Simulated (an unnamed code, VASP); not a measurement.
**Zr2NO2 in two plane-wave programs**

Wanted: the spread between two codes on one cell, functional and k mesh. Of the first pair: The structure shown is the start of the unnamed-code relaxation below; VASP solves that cell, so the two are compared at the walk's first step.

Main program and level: unnamed code; plane waves, with VASP 6.6.1 beside it; PBEsol.

### Step 1. The starting structure

The cell holds 5 atoms: 1 N, 2 Zr and 2 O. Its edges and angles: a = 3.300 Å, b = 3.300 Å, c = 32.600 Å, α = 90.0°, β = 90.0°, γ = 120.0°. Vacuum lies along c. The height across the vacuum is the one that the program set for its solve, not the one typed.

### Step 2. The unnamed code: relaxation, PBEsol

The unnamed code runs on its default PAW (the set named soft_2) files.

The two programs are compared at the cell with which this relaxation starts, whose forces are those of its first step.

input.yaml

```yaml
crystal:
  lattice:
    - [3.3, 0.0, 0.0]
    - [-1.65, 2.85788, 0.0]
    - [0.0, 0.0, 20.0]
  atoms:
    - { symbol: "N", position: [0.0, 0.0, 0.5] }
    - { symbol: Zr, position: [0.333333, 0.666667, 0.56] }
    - { symbol: Zr, position: [0.666667, 0.333333, 0.44] }
    - { symbol: O, position: [0.666667, 0.333333, 0.61] }
    - { symbol: O, position: [0.333333, 0.666667, 0.39] }
  periodic: [true, true, false]
kpoints:
  mp_grid: { grid: [9, 9, 1] }
hamiltonian:
  xc: pbesol
scf:
  occupations: { method: gaussian, width: 0.1 }
output:
  forces: true
  stress: true
  eigenvalues: true
relax:
  adjacent_minimum: "off"
  f_tol: 0.05
  max_steps: 80
  cell: { stress_2d_tol: 0.02 }
```

Started as:

```
dft run input.yaml --threads 8 --pin off --max-ram 14336MiB --backend cpu --events-out ev --progress --plain --runs-dir out
```

Numbers of over 12 decimals in the logs are rounded to 6 here.

The log of the run:

```text
Warning: crystal.periodic: the lattice vector that does not repeat stood 0.000° off the slab's normal, 20.000 Å along it as the deck builds it. The run solves the slab on a vector along the normal, 32.600 Å long, with every atom where it was (on the deck's vector they left 15.60 Å outside them, and the widest stretch free of ions among them is 1.20 Å). A fractional position that the run reports is one of the run's ce [...]
[...]
SCF iter   2: F=—  HF=-9765.515892 eV  |F-HF|=—  |Δ(HF+E_count)|=   3.46e-5  Δρ=4.98e-5  dr2=4.95e-6  ethr=1.74e-8  ⟨swp⟩=2.9  Hψ=581  notcnv=0
SCF iter   3: F=—  HF=-9765.515898 eV  |F-HF|=—  |Δ(HF+E_count)|=   5.98e-6  Δρ=9.09e-6  dr2=2.03e-7  ethr=1.21e-8  ⟨swp⟩=2.4  Hψ=507  notcnv=0
SCF iter   4: F=—  HF=-9765.515728 eV  |F-HF|=—  |Δ(HF+E_count)|=   1.70e-4  Δρ=2.08e-6  dr2=1.00e-8  ethr=4.94e-10  ⟨swp⟩=4.1  Hψ=750  notcnv=0
SCF iter   5: F=—  HF=-9765.515729 eV  |F-HF|=—  |Δ(HF+E_count)|=   6.47e-8  Δρ=4.52e-7  dr2=5.92e-10  ethr=2.44e-11  ⟨swp⟩=3.2  Hψ=649  notcnv=0
SCF iter   6: F=—  HF=-9765.515729 eV  |F-HF|=—  |Δ(HF+E_count)|=   1.60e-8  Δρ=1.13e-7  dr2=5.05e-11  ethr=1.44e-12  ⟨swp⟩=3.6  Hψ=714  notcnv=0
SCF iter   7: F=—  HF=-9765.515729 eV  |F-HF|=—  |Δ(HF+E_count)|=  4.97e-10  Δρ=3.07e-8  dr2=4.37e-12  ethr=1.00e-12  ⟨swp⟩=1.2  Hψ=343  notcnv=0
SCF iter   8: F=—  HF=-9765.515729 eV  |F-HF|=—  |Δ(HF+E_count)|=  8.00e-11  Δρ=2.98e-8  dr2=3.87e-12  ethr=1.00e-12  ⟨swp⟩=14.2  Hψ=2323  notcnv=0
SCF iter   9: F=-9765.515729 eV  HF=-9765.515729 eV  |F-HF|=6.37e-11  |Δ(HF+E_count)|=  2.36e-11  Δρ=1.57e-8  dr2=1.08e-12  ethr=1.00e-12  ⟨swp⟩=8.0  Hψ=1628  notcnv=0
SCF 6 converged in 9 iterations: F = -9765.515729 eV  dr2 = 1.08e-12
relax step   6: F+E_penalty+E_count = -9765.51572854 eV  Δ(F+E_penalty+E_count) = +7.169e-3 eV  max|allowed force component| = 7.515e-3 eV/Å  Δτ_max = 0.0000 Å  P = -0.149 N/m  Ω = 294.211 Å³  fix = [c, alpha, beta]  reactions: c -0.000 N/m  stress off target by 1.49e-1 N/m on what of the cell is left free  SCF on the basis re-selected at this cell (its energy is not comparable with the rows above)  (9 SCF iters)
[...]
relax step   7: F+E_penalty+E_count = -9765.51596667 eV  Δ(F+E_penalty+E_count) = -2.381e-4 eV  max|allowed force component| = 2.732e-4 eV/Å  Δτ_max = 0.0012 Å  P = -0.004 N/m  Ω = 293.945 Å³  energy of the carried Pulay correction = +1.958e-4 eV  fix = [c, alpha, beta]  reactions: c -0.000 N/m  (4 SCF iters, dr2 threshold 2.66e-8 eV, accepted)
[...]
relax step   8: F+E_penalty+E_count = -9765.51570221 eV  Δ(F+E_penalty+E_count) = +2.645e-4 eV  max|allowed force component| = 3.624e-4 eV/Å  Δτ_max = 0.0000 Å  P = -0.007 N/m  Ω = 293.945 Å³  fix = [c, alpha, beta]  reactions: c -0.000 N/m  stress off target by 7.49e-3 N/m on what of the cell is left free  SCF on the basis re-selected at this cell (its energy is not comparable with the rows above)  (6 SCF iters)
basis re-selected at this cell: Δ(F+E_penalty+E_count) = +2.645e-4 eV, ΔP = -0.003 N/m vs the last step (what re-selecting the basis moved, of the pressure what is left beyond the Pulay correction that the steps carried, after the strain that the cell walked since its last selection, with what the two solves' SCF thresholds leave and, on support functions, any second-order correction that the steps lacked; it is no m [...]
SCF converged after 6 iterations
Free energy (F): -9765.515702 eV
Harris-Foulkes:  -9765.515702 eV  (|F-HF|=8.91e-11)
Internal energy: -9765.505547 eV  (E = F + TS)
E sigma→0 (E₀):  -9765.510625 eV
Entropy (-TS):   -0.010155 eV (-2.031 meV/atom)
Fermi energy:    -4.930389 eV
--- Per-component energies (eV) ---
  E_band       = -931.260640
  E_kinetic    = 1152.733552
  E_local      = -106644.997792  (includes V_loc(G=0)·N_el)
  E_nonlocal   = 299.034444
  E_hartree    = 52580.736574
  E_xc         = -530.177635
  E_vxc        = -648.905330  (∫ρ·V_xc dr)
  E_paw        = -6225.081395  (= ΣΔE_a)
  E_vpaw       = -250.603590  (= ΣTr[D̂ρ^β])
  E_aug_tail   = 0.005045  (compensation charges beyond the density's cutoff)
  E_ewald      = 49601.811544
  E_core_change = 0.430116  (= ΣΔE_core)
  E_smearing   = -0.010155  (= −TS)
  E_closure    = 0.000000  (closes the sum)
  Σ components = -9765.515702   (vs F -9765.515702, Δ=0.00e0)
--- Forces (eV/Å), atoms counted from 1 ---
  atom   1  N     -0.00000000     0.00000000     0.00000000
  atom   2  Zr     0.00000000    -0.00000000     0.00000635
  atom   3  Zr     0.00000000     0.00000000    -0.00000635
  atom   4  O      0.00000000    -0.00000000    -0.00036239
  atom   5  O      0.00000000     0.00000000     0.00036239
  max |Σ_I F_I| component: 1.85e-17 eV/Å
--- 2D stress c σ (N/m, compression-positive) ---
       -0.007485       0.000000      -0.000000
       -0.000000      -0.007485       0.000000
       -0.000000       0.000000      -0.000000
  P = ½ c Tr σ = -0.0075 N/m
--- Band table (eV; the first three rows and the last of 12) ---
  k-point 0: bands = ["-54.6658", "-54.6000", "-33.2379", "-32.6956", "-32.4102", "-32.4102", "-32.3681", "-32.3681", "-23.9992", "-23.7847", "-19.8730", "-11.8195", "-11.1909", "-11.1909", "-10.4005", "-10.4005", "-10.2520", "-8.3748", "-7.9053", "-7.9053", "-4.3820", "-4.3820", "-4.0362", "-2.7015", "-2.7015", "-1.6352"]
  k-point 1: bands = ["-54.6514", "-54.5891", "-33.1920", "-32.7402", "-32.5214", "-32.4808", "-32.4425", "-32.3848", "-23.8797", "-23.7270", "-19.9315", "-11.7418", "-11.1169", "-11.0553", "-10.5576", "-10.3130", "-10.0382", "-8.5788", "-8.1657", "-8.1329", "-4.5769", "-4.0004", "-3.9358", "-2.6167", "-2.4670", "-1.7657"]
  k-point 2: bands = ["-54.6142", "-54.5619", "-33.0779", "-32.9846", "-32.8562", "-32.5361", "-32.5174", "-32.4327", "-23.6568", "-23.6194", "-19.9845", "-11.6445", "-10.8628", "-10.7575", "-10.6153", "-10.1255", "-9.9380", "-9.3071", "-8.5593", "-8.1554", "-5.0614", "-3.4263", "-3.2983", "-2.2936", "-2.1637", "-1.9149"]
  k-point 11: bands = ["-54.5096", "-54.5096", "-33.2961", "-33.2961", "-33.1339", "-32.9079", "-32.6131", "-32.6131", "-23.3975", "-23.3975", "-19.8329", "-10.9798", "-10.9798", "-10.6461", "-10.5874", "-9.8760", "-9.4394", "-9.4394", "-8.9560", "-8.9560", "-3.9330", "-3.3141", "-3.3141", "-2.2129", "-1.6779", "-1.6779"]
--- Relaxed structure (6 steps of the walk, 6 accepted, 2 SCFs on fresh bases) ---
  F+E_penalty+E_count = -9765.51570221 eV   max|allowed force component| = 3.624e-4 eV/Å   (the final SCF, on the basis selected at the relaxed cell)
  cell:  # Å, volume = 293.9451 Å³
    - [3.226703, 0.0, 0]
    - [-1.613351, 2.794407, 0]
    - [0, 0, 32.6]
  atoms:
    - { symbol: N, position: [0, 0, 0.306748] }
    - { symbol: Zr, position: [0.333333, 0.666667, 0.347903] }
    - { symbol: Zr, position: [0.666667, 0.333333, 0.265594] }
    - { symbol: O, position: [0.666667, 0.333333, 0.377805] }
    - { symbol: O, position: [0.333333, 0.666667, 0.235692] }
```

It took 14 s on 8 threads of Arm Neoverse V2, shared host.

Reading the cycles: dr2 is the Hartree energy of the density residual (eV), the measure of convergence; HF is the Harris–Foulkes estimate of the energy, which meets the free energy F at convergence.

### Step 3. VASP: single point, PBEsol, start cell, pair 1

The same cell, functional, mesh and smearing now go to VASP, with its own data sets.

Lines of VASP's logs that name or quote its potential files are left out.

INCAR

```
SYSTEM = Zr2NO2
PREC = Accurate
ENCUT = 520
EDIFF = 1E-06
NELM = 120
ISMEAR = 0
SIGMA = 0.1
LREAL = .FALSE.
ALGO = Normal
GGA = PS
NBANDS = 26
LASPH = .TRUE.
LORBIT = 11
LWAVE = .FALSE.
LCHARG = .FALSE.
ISIF = 2
LDIPOL = .TRUE.
IDIPOL = 3
DIPOL = 0.5 0.5 0.307
LVHAR = .TRUE.
GGA_COMPAT = .FALSE.
NELMDL = -8
KPAR = 2
```

POSCAR

```
Zr2NO2
1.0
    3.2999980000      0.0000000000      0.0000000000
   -1.6499990000      2.8578820000      0.0000000000
    0.0000000000      0.0000000000     32.6000000000
N Zr O
1 2 2
Direct
    0.0000000000      0.0000000000      0.3067484663
    0.3333333333      0.6666666667      0.3435582823
    0.6666666667      0.3333333333      0.2699386504
    0.6666666667      0.3333333333      0.3742331289
    0.3333333333      0.6666666667      0.2392638038
```

KPOINTS

```
Automatic mesh
0
Gamma
9 9 1
0 0 0
```

PAW data sets: N, Zr_sv and O (PBE family, release 64).

Started as:

```
mpirun -np 2 vasp_std
```

The log of the run:

```text
[banner, memory and clock lines left out]
running    2 mpi-ranks, on    1 nodes
 distrk:  each k-point on    1 cores,    2 groups
 distr:  one band on    1 cores,    1 groups

 POSCAR found type information on POSCAR N ZrO
 POSCAR found :  3 types and       5 ions
|                                                                             |
|               ----> ADVICE to this user running VASP <----                  |
|                                                                             |
|     You enforced a specific xc type in the INCAR file but a different       |
|     [... a line on the potential file left out ...]
|     I HOPE YOU KNOW WHAT YOU ARE DOING!                                     |
|                                                                             |

 LDA part: xc-table for (Slater+PW92), standard interpolation
 POSCAR, INCAR and KPOINTS ok, starting setup
 FFT: planning ... GRIDC
 FFT: planning ... GRID_SOFT
 FFT: planning ... GRID
 WAVECAR not read
 entering main loop
       N       E                     dE             d eps       ncg     rms          rms(c)
DAV:   1     0.444745682773E+03    0.44475E+03   -0.19281E+04   760   0.125E+03
DAV:   2     0.205550711304E+01   -0.44269E+03   -0.43411E+03   820   0.352E+02
DAV:   3    -0.553147448514E+02   -0.57370E+02   -0.56928E+02   908   0.122E+02
DAV:   4    -0.583332012324E+02   -0.30185E+01   -0.30125E+01   998   0.273E+01
DAV:   5    -0.584912845149E+02   -0.15808E+00   -0.15805E+00   960   0.403E+00
DAV:   6    -0.584929099812E+02   -0.16255E-02   -0.16253E-02   952   0.551E-01
DAV:   7    -0.584929410719E+02   -0.31091E-04   -0.31090E-04   888   0.736E-02
DAV:   8    -0.584929422010E+02   -0.11291E-05   -0.11291E-05   992   0.125E-02    0.343E+01
DAV:   9    -0.502443592339E+02    0.82486E+01   -0.56056E+01   732   0.425E+01    0.155E+01
DAV:  10    -0.500418958359E+02    0.20246E+00   -0.71348E+00   824   0.147E+01    0.839E+00
DAV:  11    -0.499107622019E+02    0.13113E+00   -0.14175E+00   814   0.746E+00    0.125E+00
DAV:  12    -0.498913576265E+02    0.19405E-01   -0.19254E-01   826   0.275E+00    0.592E-01
DAV:  13    -0.498909074547E+02    0.45017E-03   -0.24576E-02   856   0.113E+00    0.347E-01
DAV:  14    -0.498896777137E+02    0.12297E-02   -0.52439E-03   888   0.443E-01    0.639E-02
[...]
DAV:  20    -0.498910894393E+02   -0.13599E-03   -0.55585E-06   622   0.131E-02    0.785E-03
DAV:  21    -0.498911291292E+02   -0.39690E-04   -0.14073E-06   556   0.598E-03    0.182E-03
DAV:  22    -0.498911731321E+02   -0.44003E-04   -0.21549E-06   578   0.469E-03    0.920E-04
DAV:  23    -0.498911889775E+02   -0.15845E-04   -0.76130E-07   508   0.334E-03    0.791E-04
DAV:  24    -0.498911928385E+02   -0.38610E-05   -0.10939E-07   352   0.167E-03    0.487E-04
DAV:  25    -0.498911958289E+02   -0.29904E-05   -0.16191E-07   418   0.129E-03    0.177E-04
DAV:  26    -0.498911969685E+02   -0.11395E-05   -0.33543E-08   332   0.833E-04    0.117E-04
DAV:  27    -0.498911974439E+02   -0.47542E-06   -0.19256E-08   344   0.446E-04
   1 F= -.49891197E+02 E0= -.49885531E+02  d E =-.113327E-01
```

OUTCAR, selected parts (step 3):

```text
ion  position               nearest neighbor table
   1  0.000  0.000  0.307-   3 2.25   2 2.25   3 2.25   3 2.25   2 2.25   2 2.25
   2  0.333  0.667  0.344-   4 2.15   4 2.15   4 2.15   1 2.25   1 2.25   1 2.25   3 3.06   3 3.06
                             3 3.06
   3  0.667  0.333  0.270-   5 2.15   5 2.15   5 2.15   1 2.25   1 2.25   1 2.25   2 3.06   2 3.06
                             2 3.06
   4  0.667  0.333  0.374-   2 2.15   2 2.15   2 2.15
   5  0.333  0.667  0.239-   3 2.15   3 2.15   3 2.15

  LATTYP: Found a hexagonal cell.
 ALAT       =     3.2999980000
 C/A-ratio  =     9.8787938659

 Subroutine GETGRP returns: Found 12 space group operations
 (whereof  6 operations were pure point group operations)

The static configuration has the point symmetry C_3v.
 The point group associated with its full space group is D_3d.

 Found     12 irreducible k-points:

   k-points           NKPTS =     12   k-points in BZ     NKDIM =     12   number of bands    NBANDS=     26

   dimension x,y,z NGX =    28 NGY =   28 NGZ =  250
   dimension x,y,z NGXF=    56 NGYF=   56 NGZF=  500

   ENCUT  =  520.0 eV  38.22 Ry    6.18 a.u.   6.14  6.14 60.61*2*pi/ulx,y,z

   NELECT =      41.0000    total number of electrons

 k-points in reciprocal lattice and weights: Automatic mesh
   0.00000000  0.00000000  0.00000000       0.012
   0.11111111  0.00000000  0.00000000       0.074
   0.22222222  0.00000000  0.00000000       0.074
   0.33333333  0.00000000  0.00000000       0.074
   0.44444444  0.00000000  0.00000000       0.074
   0.11111111  0.11111111  0.00000000       0.074
   0.22222222  0.11111111  0.00000000       0.148
   0.33333333  0.11111111  0.00000000       0.148
   0.44444444  0.11111111  0.00000000       0.074
   0.22222222  0.22222222  0.00000000       0.074
   0.33333333  0.22222222  0.00000000       0.148
   0.33333333  0.33333333  0.00000000       0.025

 dipolmoment           0.000000      0.000000      0.000003 electrons x Angstroem

 average (electrostatic) potential at core
       1 -72.0756       2 -86.7344       3 -86.7344       4 -78.1579       5 -78.1579

 E-fermi :  -2.6944

 k-point     1 :       0.0000    0.0000    0.0000
  band No.  band energies     occupation
    ...
     16      -7.3617      2.00000
     17      -7.0358      2.00000
     18      -5.5581      2.00000
     19      -5.4729      2.00000
     20      -5.4729      2.00000
     21      -2.5521      0.04426
     22      -2.5521      0.04426
     23      -1.5411      0.00000
     24       0.2003      0.00000
     25       0.2003      0.00000
    ...

 k-point     2 :       0.1111    0.0000    0.0000
  band No.  band energies     occupation
    ...
     16      -7.2854      2.00000
     17      -6.8512      2.00000
     18      -6.0813      2.00000
     19      -5.7414      2.00000
     20      -5.3376      2.00000
     21      -2.4975      0.00536
     22      -2.1508      0.00000
     23      -1.6004      0.00000
     24       0.3009      0.00000
     25       0.3738      0.00000
    ...

 k-point     3 :       0.2222    0.0000    0.0000
  band No.  band energies     occupation
    ...
     17      -7.0839      2.00000
     18      -6.2956      2.00000
     19      -6.1114      2.00000
     20      -5.3718      2.00000
     21      -2.8122      1.90424
     22      -1.3783      0.00000
     23      -1.1507      0.00000
     24       0.4443      0.00000
     25       0.7147      0.00000
     26       0.8708      0.00000

  Total       -2.8728034     -2.8728032      5.6882967     -0.0000000     -0.0000000      0.0000000
  in kB      -14.9706592    -14.9706582     29.6426658     -0.0000000     -0.0000000      0.0000000
  external PRESSURE =      -0.0995506 kB  Pullay stress =       0.0000000 kB

  energy-cutoff  :      520.00
  volume of cell :      307.45
      direct lattice vectors                 reciprocal lattice vectors
     3.299998000  0.000000000  0.000000000     0.303030487  0.174954739  0.000000000
    -1.649999000  2.857882000  0.000000000     0.000000000  0.349909478  0.000000000
     0.000000000  0.000000000 32.600000000     0.000000000  0.000000000  0.030674847

 POSITION                                       TOTAL-FORCE (eV/Angst)
 -----------------------------------------------------------------------------------
      0.00000      0.00000     10.00000        -0.000000      0.000000     -0.000000
     -0.00000      1.90525     11.20000        -0.000000      0.000000      3.567754
      1.65000      0.95263      8.80000         0.000000     -0.000000     -3.567754
      1.65000      0.95263     12.20000         0.000000      0.000000     -0.635250
     -0.00000      1.90525      7.80000        -0.000000      0.000000      0.635250
 -----------------------------------------------------------------------------------
    total drift:                                0.000000     -0.000000      0.000094

  FREE ENERGIE OF THE ION-ELECTRON SYSTEM (eV)
  ---------------------------------------------------
  free  energy   TOTEN  =       -49.8911974439 eV

  energy  without entropy=      -49.8798647483  energy(sigma->0) =      -49.88553110

 vacuum level on the upper side and lower side of the slab         2.888         2.888

 total charge
# of ion       s       p       d       tot
------------------------------------------
    1        1.246   2.506   0.000   3.752
    2        2.181   6.050   1.580   9.810
    3        2.181   6.050   1.580   9.810
    4        1.564   3.430   0.000   4.994
    5        1.564   3.430   0.000   4.994
--------------------------------------------------
tot          8.736  21.466   3.159  33.361

[... 3 further parts left out ...]
```

The run ends at a pressure of -0.01 GPa, with forces up to 3.6 eV/Å.

### Step 4. Side by side

Known differences besides the potentials themselves: the unnamed code cuts the interaction across the vacuum, VASP repeats the sheet with a dipole correction (LDIPOL); the unnamed code makes its cores anew for this functional, VASP keeps those of its PBE data sets; the unnamed code takes its cutoff from its data sets, VASP runs at 520 eV. Total energies have different zeros and are not compared.

Forces (eV/Å; atoms numbered as in POSCAR):

| atom | unnamed code x, y, z | VASP x, y, z |
| --- | --- | --- |
| N1 | 0.000, 0.000, 0.000 | 0.000, 0.000, 0.000 |
| Zr2 | 0.000, 0.000, 3.557 | 0.000, 0.000, 3.568 |
| Zr3 | 0.000, 0.000, -3.557 | 0.000, 0.000, -3.568 |
| O4 | 0.000, 0.000, -0.663 | 0.000, 0.000, -0.635 |
| O5 | 0.000, 0.000, 0.663 | 0.000, 0.000, 0.635 |

The forces differ by 11 meV/Å r.m.s., which is 0.8 % of the r.m.s. force of 1.323 eV/Å (both taken over all components). Where the cell holds vacuum, a pressure given here is an average over it and none of the material.

### Step 5. The unnamed code: relaxation, PBEsol

This run makes the geometry at which the two programs are then compared.

The structure compared here is the end of the unnamed-code relaxation.

This is the run of step 2 again, met here at its other cell.

(Continued in part 2 of 2.)

[Lines on the potential files, build, host, timing and source positions are cut from VASP's logs without a mark.]

[Logs are printed without paths, hosts, clocks, repeated set-up lines and the standing remarks that a program may print on its own settings, such as how far it seeks lower states.]

[Hosts, paths, dates, database ids (printed as entryN), source tags and the programs' standing remarks are cut or masked in the printed files.]
